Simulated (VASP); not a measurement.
# PbSe (Fm-3m) in VASP: G0W0 quasiparticle levels with PBEsol

Aim: the G0W0 quasiparticle levels of PbSe with PBEsol.

Everything below comes from runs of VASP 6.6.1. Logs are shortened: lines on timing, memory, paths and dates and some standing lists are left out, and cuts for length are marked.

## (1) The cell of the first run

The structure is cubic, space group Fm-3m (No. 225). The conventional cell has a = 6.121 Å, b = 6.121 Å, c = 6.121 Å, α = 90.00°, β = 90.00°, γ = 90.00°. Pb (site symmetry m-3m) has 6 Se at 3.06 Å within 4.0 Å. Within 4.0 Å of Se (site symmetry m-3m) lie 6 Pb at 3.06 Å.

## (2) G0W0 quasiparticle levels, PBEsol

Contents of POSCAR:

```
PbSe
1.0
    0.0000000000      3.0606500000      3.0606500000
    3.0606500000      0.0000000000      3.0606500000
    3.0606500000      3.0606500000      0.0000000000
Pb Se
1 1
Direct
    0.0000000000      0.0000000000      0.0000000000
    0.5000000000      0.5000000000      0.5000000000
```

Contents of INCAR.step1:

```
SYSTEM = PbSe
PREC     = Accurate       ! precision mode
ENCUT    = 500            ! plane-wave cutoff, eV
EDIFF    = 1E-8           ! SCF threshold, eV
ISMEAR   = 0              ! smearing method
SIGMA    = 0.01           ! smearing width, eV
LREAL    = .FALSE.        ! projectors in reciprocal space
LASPH    = .TRUE.         ! aspherical terms in the spheres
NELM     = 60             ! most SCF steps
ALGO     = Normal         ! electronic algorithm
LWAVE    = .TRUE.         ! write WAVECAR
LCHARG   = .FALSE.        ! write CHGCAR
GGA      = PS             ! functional
```

Contents of INCAR.step2:

```
SYSTEM = PbSe
PREC     = Accurate       ! precision mode
ENCUT    = 500            ! plane-wave cutoff, eV
EDIFF    = 1E-8           ! SCF threshold, eV
ISMEAR   = 0              ! smearing method
SIGMA    = 0.01           ! smearing width, eV
LREAL    = .FALSE.        ! projectors in reciprocal space
LASPH    = .TRUE.         ! aspherical terms in the spheres
NELM     = 1              ! most SCF steps
ALGO     = Exact          ! electronic algorithm
LWAVE    = .TRUE.         ! write WAVECAR
LCHARG   = .FALSE.        ! write CHGCAR
GGA      = PS             ! functional
NBANDS   = 55             ! bands
LOPTICS  = .TRUE.         ! frequency-dependent dielectric function
ISTART   = 1
```

Contents of INCAR.step3:

```
SYSTEM = PbSe
PREC     = Accurate       ! precision mode
ENCUT    = 500            ! plane-wave cutoff, eV
EDIFF    = 1E-8           ! SCF threshold, eV
ISMEAR   = 0              ! smearing method
SIGMA    = 0.01           ! smearing width, eV
LREAL    = .FALSE.        ! projectors in reciprocal space
LASPH    = .TRUE.         ! aspherical terms in the spheres
ALGO     = EVGW0          ! electronic algorithm
LWAVE    = .FALSE.        ! write WAVECAR
LCHARG   = .FALSE.        ! write CHGCAR
GGA      = PS             ! functional
NELMGW   = 1            
NBANDS   = 55             ! bands
ENCUTGW  = 80.0           ! cutoff of the response function
NOMEGA   = 48             ! frequency points
PRECFOCK = Fast         
ISTART   = 1            
NBANDSGW = 19
```

Contents of KPOINTS:

```
Automatic mesh
0
G
  4 4 4
  0 0 0
```

Potentials or basis: VASP PAW PBE potentials, release 64 (Pb_d_GW, Se_GW).

Command:

```console
$ cat potpaw_PBE.64/Pb_d_GW/POTCAR potpaw_PBE.64/Se_GW/POTCAR > POTCAR
$ cp INCAR.step1 INCAR
$ mpirun -np 1 vasp_std > vasp.out
$ cp INCAR.step2 INCAR
$ mpirun -np 1 vasp_std > vasp.out
$ cp INCAR.step3 INCAR
$ mpirun -np 1 vasp_std > vasp.out
```

OUTCAR:

```text
SYSTEM = PbSe
   PREC = Accurate
   ENCUT = 500
   EDIFF = 1E-8
   ISMEAR = 0
   LREAL = .FALSE.
   LASPH = .TRUE.
   GGA = PS
   NELMGW = 1
   ENCUTGW = 80.0
   PRECFOCK = Fast
   ISTART = 1

 ion  position               nearest neighbor table
   1  0.000  0.000  0.000-
   2  0.500  0.500  0.500-

  LATTYP: Found a face centered cubic cell.
 ALAT       =     6.1213000000

  Lattice vectors:

 A1 = (   0.0000000000,   3.0606500000,   3.0606500000)
 A2 = (   3.0606500000,   0.0000000000,   3.0606500000)
 A3 = (   3.0606500000,   3.0606500000,   0.0000000000)

Analysis of symmetry for initial positions (statically):
=====================================================================
 Subroutine PRICEL returns:
 Original cell was already a primitive cell.

 Routine SETGRP: Setting up the symmetry group for a
 face centered cubic supercell.

 Subroutine GETGRP returns: Found 48 space group operations
[... 9 lines left out ...]

 Routine SETGRP: Setting up the symmetry group for a
 face centered cubic supercell.

 Subroutine GETGRP returns: Found 48 space group operations
[... 11 lines left out ...]
                                     Primitive cell

  volume of cell :      57.3418

  direct lattice vectors                    reciprocal lattice vectors
     0.000000000  3.060650000  3.060650000    -0.163363991  0.163363991  0.163363991
     3.060650000  0.000000000  3.060650000     0.163363991 -0.163363991  0.163363991
     3.060650000  3.060650000  0.000000000     0.163363991  0.163363991 -0.163363991

  length of vectors
     4.328412740  4.328412740  4.328412740     0.282954733  0.282954733  0.282954733

  position of ions in fractional coordinates (direct lattice)
     0.000000000  0.000000000  0.000000000
     0.500000000  0.500000000  0.500000000

  ion indices of the primitive-cell ions
   primitive index   ion index
                 1           1
                 2           2

----------------------------------------------------------------------------------------

 KPOINTS: Automatic mesh

Automatic generation of k-mesh.
 Grid dimensions read from file:
 generate k-points for:    4    4    4

 Generating k-lattice:

  Cartesian coordinates                     Fractional coordinates (reciprocal lattice)
    -0.040840998  0.040840998  0.040840998     0.250000000  0.000000000  0.000000000
     0.040840998 -0.040840998  0.040840998     0.000000000  0.250000000  0.000000000
     0.040840998  0.040840998 -0.040840998     0.000000000  0.000000000  0.250000000

  Length of vectors
     0.070738683  0.070738683  0.070738683

  Shift w.r.t. Gamma in fractional coordinates (k-lattice)
     0.000000000  0.000000000  0.000000000

 Subroutine IBZKPT returns following result:
 ===========================================

 Found      8 irreducible k-points:

 Following reciprocal coordinates:
            Coordinates               Weight
  0.000000  0.000000  0.000000      1.000000
  0.250000  0.000000  0.000000      8.000000
  0.500000  0.000000  0.000000      4.000000
  0.250000  0.250000  0.000000      6.000000
  0.500000  0.250000  0.000000     24.000000
 -0.250000  0.250000  0.000000     12.000000
  0.500000  0.500000  0.000000      3.000000
 -0.250000  0.500000  0.250000      6.000000
   k-points           NKPTS =      8   k-points in BZ     NKDIM =     64   number of bands    NBANDS=     55
   number of dos      NEDOS =    301   number of ions     NIONS =      2
   total plane-waves  NPLWV =  32768
   dimension x,y,z NGX =    32 NGY =   32 NGZ =   32
   dimension x,y,z NGXF=    64 NGYF=   64 NGZF=   64
   ions per type =               1   1
   NGX,Y,Z   is equivalent  to a cutoff of  12.29, 12.29, 12.29 a.u.
   NGXF,Y,Z  is equivalent  to a cutoff of  24.58, 24.58, 24.58 a.u.
 SYSTEM =  PbSe
   PREC   = accura    normal or accurate (medium, high low for compatibility)
   ISTART =      1    job   : 0-new  1-cont  2-samecut
   ICHARG =      0    charge: 1-file 2-atom 10-const
   ISPIN  =      1    spin polarized calculation?
   LNONCOLLINEAR =      F non collinear calculations
   LSORBIT =      F    spin-orbit coupling
   LASPH  =      T    aspherical Exc in radial PAW
   ENCUT  =  500.0 eV  36.75 Ry    6.06 a.u.   7.89  7.89  7.89*2*pi/ulx,y,z
   NELM   =     60;   NELMIN=  2; NELMDL=  0     # of ELM steps
   EDIFF  = 0.1E-07   stopping-criterion for ELM
   LREAL  =      F    real-space projection
   EDIFFG = 0.1E-06   stopping-criterion for IOM
   NSW    =      0    number of steps for IOM
   IBRION =     -1    ionic relax: 0-MD 1-quasi-New 2-CG
   NFREE  =      0    steps in history (QN), initial steepest desc. (CG)
   ISIF   =      0    stress and relaxation
   ISYM   =      3    0-nonsym 1-usesym 2-fastsym
   POTIM  = 0.5000    time-step for ionic-motion
   TEBEG  =    0.0;   TEEND  =   0.0 temperature during run
   PSTRESS=    0.0 pullay stress
   NELECT =      22.0000    total number of electrons
   NUPDOWN=      -1.0000    fix difference up-down
   EMIN   =  10.00;   EMAX   =-10.00  energy-range for DOS
   EFERMI =   0.00;   METHOD = LEGACY
   ISMEAR =     0;   SIGMA  =   0.01  broadening in eV -4-tet -1-fermi 0-gaus
   EFERMI_NEDOS =   21; number of points for ismear=-14 and -15
   IALGO  =     38    algorithm
   IMIX   =      4    mixing-type and parameters
     AMIX     =   0.40;   BMIX     =  1.00
     AMIX_MAG =   1.60;   BMIX_MAG =  1.00
  volume/ion in A,a.u.               =      28.67       193.48
  Fermi-wavevector in a.u.,A,eV,Ry     =   1.189576  2.247972 19.253471  1.415090
  Thomas-Fermi vector in A             =   2.325680
   LORBIT       =      0    0 simple, 1 ext, 2 COOP (PROOUT), +10 PAW based schemes
   GGA     = PS    functional components
   LHFCALC =     T    Hartree Fock is set to
   PRECFOCK=fast      Normal, Fast or Accurate (Low or Medium for compatibility)
   ENCUT4O =  -1.0   cutoff for four orbital integrals eV
   NKREDX  =     1    reduce k-point grid by
   NKREDY  =     1    reduce k-point grid by
   NKREDZ  =     1    reduce k-point grid by
   AEXX    =    1.0000 exact exchange contribution
   HFSCREEN=    0.0000 screening length (either q_TF or 0.3 A-1)
   HFSCREENC=   0.0000 screening length for correlation (either q_TF or 0.3 A-1)
   ENCUTFOCK=  -1.0 apply spherical cutoff to Coloumb kernel
   IVDW    =     0    specifies the selected vdW correction
   LEPSILON=     F    determine dielectric tensor
   LRPA    =     F    only Hartree local field effects (RPA)
   LRPAFORCE           =     F    calculate RPA forces
   ENCUTGW             =  80.0    cutoff for response function in eV
   ENCUTGWSOFT         =  64.0    soft cutoff for Coulomb kernel in GW response function in eV
   ENCUTLF             =  -1.0    cutoff for local field effects
   NELMGW              =     1    number of iterations in solving QP/BSE equation
   NELMHF              =     1    number of iterations in the inner HF iteration
   NKREDLFX            =     1    NKREDLFY  =   1   NKREDLFZ  =   1
 non-spin polarized calculation
 Gauss-broadening in eV      SIGMA  =   0.01
  energy-cutoff  :      500.00
  volume of cell :       57.34
 maximum number of plane-waves:      1475
  NGX = 18; NGY = 18; NGZ = 18
   NGX = 15   NGY = 15   NGZ = 15
 maximum number of plane-waves:       100
 NGX is ok and might be reduce to    14

 QP shifts <psi_nk| G(iteration)W_0 |psi_nk>: iteration 1
 for sc-GW calculations column KS-energies equals QP-energies in previous step
 and V_xc(KS)=  KS-energies - (<T + V_ion + V_H > + <T+V_H+V_ion>^1  + <V_x>^1)

 k-point   1 :       0.0000    0.0000    0.0000
  band No.  KS-energies  QP-energies   sigma(KS)   V_xc(KS)     V^pw_x(r,r')   Z            occupation Imag(sigma)

      1    -136.4094    -163.5405     -29.3528       5.3784     -36.1582       0.7812       2.0000       1.2222
      2     -13.6717     -21.9926     -20.2906      -9.9084     -25.2473       0.8015       2.0000       1.1378
      3     -13.6717     -21.9926     -20.2906      -9.9084     -25.2473       0.8015       2.0000       1.1378
      4     -13.6717     -21.9926     -20.2906      -9.9084     -25.2473       0.8015       2.0000       1.1378
      5     -13.6717     -21.9926     -20.2906      -9.9084     -25.2473       0.8015       2.0000       1.1378
      6     -13.6717     -21.9926     -20.2906      -9.9084     -25.2473       0.8015       2.0000       1.1378
[... 11 lines left out ...]
     18      11.0355      11.7740      -5.9460      -6.8206      -1.7912       0.8443       0.0000      -0.8961
     19      11.2565      12.0353      -7.8453      -8.7607      -3.9115       0.8507       0.0000      -0.8771

 k-point   2 :       0.2500    0.0000    0.0000
  band No.  KS-energies  QP-energies   sigma(KS)   V_xc(KS)     V^pw_x(r,r')   Z            occupation Imag(sigma)

      1    -136.4092    -163.5799     -29.3528       5.3793     -36.1581       0.7823       2.0000       1.2222
      2     -13.6839     -21.9995     -20.2917      -9.9248     -25.2785       0.8021       2.0000       1.1589
      3     -13.6839     -21.9995     -20.2917      -9.9248     -25.2785       0.8021       2.0000       1.1589
      4     -13.6703     -21.9976     -20.2766      -9.8929     -25.2102       0.8020       2.0000       1.1299
      5     -13.6549     -21.9908     -20.3065      -9.9046     -25.2500       0.8014       2.0000       1.1298
      6     -13.6549     -21.9908     -20.3065      -9.9046     -25.2500       0.8014       2.0000       1.1298
[... 11 lines left out ...]
     18      14.1131      15.1433      -7.3891      -8.5946      -3.1350       0.8546       0.0000      -1.1538
     19      14.9126      15.9963      -8.5174      -9.7873      -4.2548       0.8533       0.0000      -1.2133

 k-point   3 :       0.5000    0.0000    0.0000
  band No.  KS-energies  QP-energies   sigma(KS)   V_xc(KS)     V^pw_x(r,r')   Z            occupation Imag(sigma)

      1    -136.4093    -163.5611     -29.3527       5.3789     -36.1581       0.7818       2.0000       1.2222
      2     -13.6965     -22.0083     -20.2787      -9.9256     -25.2714       0.8028       2.0000       1.1698
      3     -13.6965     -22.0083     -20.2787      -9.9256     -25.2714       0.8028       2.0000       1.1698
      4     -13.6692     -21.9947     -20.2731      -9.8923     -25.2085       0.8020       2.0000       1.1330
      5     -13.6379     -21.9846     -20.3296      -9.9088     -25.2724       0.8010       2.0000       1.1273
      6     -13.6379     -21.9846     -20.3296      -9.9088     -25.2724       0.8010       2.0000       1.1273
[... 11 lines left out ...]
     18      13.1596      14.2991      -7.9186      -9.2745      -3.7974       0.8404       0.0000      -0.9728
     19      14.7970      15.6223      -7.5096      -8.4773      -3.0756       0.8528       0.0000      -1.2204

 k-point   4 :       0.2500    0.2500    0.0000
  band No.  KS-energies  QP-energies   sigma(KS)   V_xc(KS)     V^pw_x(r,r')   Z            occupation Imag(sigma)
[... 64 lines left out ...]
     18      13.3467      14.3505      -7.9794      -9.1676      -3.8438       0.8448       0.0000      -1.0041
     19      14.6611      15.7668      -8.1187      -9.4231      -3.7900       0.8477       0.0000      -1.1752

 k-point   7 :       0.5000    0.5000    0.0000
  band No.  KS-energies  QP-energies   sigma(KS)   V_xc(KS)     V^pw_x(r,r')   Z            occupation Imag(sigma)

      1    -136.4090    -163.5782     -29.3527       5.3805     -36.1580       0.7822       2.0000       1.2222
      2     -13.8052     -21.8173     -19.9864     -10.0049     -25.1042       0.8027       2.0000       1.2727
      3     -13.6909     -21.9996     -20.2444      -9.8860     -25.1796       0.8021       2.0000       1.1333
      4     -13.6515     -21.9847     -20.3368      -9.9352     -25.3286       0.8011       2.0000       1.1510
      5     -13.6258     -21.9826     -20.3401      -9.9047     -25.2720       0.8008       2.0000       1.1213
      6     -13.6258     -21.9826     -20.3401      -9.9047     -25.2720       0.8008       2.0000       1.1213
[... 11 lines left out ...]
     18      15.6792      16.9340      -7.9074      -9.3821      -3.5238       0.8509       0.0000      -1.2094
     19      15.6792      16.9340      -7.9074      -9.3821      -3.5238       0.8509       0.0000      -1.2094

 k-point   8 :      -0.2500    0.5000    0.2500
  band No.  KS-energies  QP-energies   sigma(KS)   V_xc(KS)     V^pw_x(r,r')   Z            occupation Imag(sigma)

      1    -136.4092    -163.5741     -29.3527       5.3795     -36.1580       0.7821       2.0000       1.2222
      2     -13.7675     -21.8589     -20.0705      -9.9886     -25.1580       0.8026       2.0000       1.2430
      3     -13.6716     -21.9942     -20.3143      -9.9357     -25.3143       0.8019       2.0000       1.1655
      4     -13.6593     -21.9933     -20.2902      -9.8951     -25.2240       0.8017       2.0000       1.1275
      5     -13.6593     -21.9933     -20.2902      -9.8951     -25.2240       0.8017       2.0000       1.1275
      6     -13.6258     -21.9831     -20.3404      -9.9047     -25.2721       0.8008       2.0000       1.1212
[... 11 lines left out ...]
     18      15.6602      16.8536      -8.5912      -9.9922      -4.3290       0.8518       0.0000      -1.1663
     19      15.6963      16.9987      -7.8949      -9.4269      -3.5135       0.8501       0.0000      -1.2007
```

Run time: 3.9 min. Hardware: 1 thread of Intel Xeon 6975P-C, shared host; peak memory 0.65 GiB.

What came out:

| Property | Result |
| --- | --- |
| Band gap on the k mesh, mean-field level | 0.20 eV, direct |
| Quasiparticle gap | 1.04 eV |
| Least direct quasiparticle gap | 1.04 eV |

Caveat: the k points lie up to 0.44 Å⁻¹ apart; screening cutoff and mesh are small and nothing is extrapolated, so the quasiparticle values aren't converged; spin-orbit coupling is left out, which moves the levels of the heavy elements.

Checking the settings:

There is a warning in the output of the VASP run above:

```
Automatic setting of frequency mesh for GW failed. Frequency mesh
properly not suitable for determining QP energies. Consider
increasing number of kpoints.
```

The frequency grid, with NOMEGA = 48 and OMEGAMAX left to VASP, is too coarse for a Kohn–Sham gap of 0.20 eV. The warning speaks of k-points, but it appears when OMEGAMAX/NOMEGA is more than about half the Kohn–Sham gap, and a denser frequency grid ends it on the same k mesh.

So the calculation was run again with these lines in the INCAR, all else as before:

```
NOMEGA = 336
OMEGAMAX = 30
```

The warning no longer appears. A third run, with NOMEGA = 512, tests whether that is enough.

|  | first run | second run | third run |
| --- | --- | --- | --- |
| quasiparticle gap (eV) | 1.04 | 0.40 | 0.41 |

The coarse grid made the gap 0.64 eV wider than the second run's. Refining further moves it by only 0.01 eV, so about 0.41 eV is the value to keep from these settings. The k mesh, the bands and the response cutoff are unchanged, so this says nothing about their convergence.

All runs used VASP 6.6.1, the later ones in a build with local bug fixes that don't change this comparison. The second took 154 s on one core of an Intel Xeon 6975P-C, on a shared host.
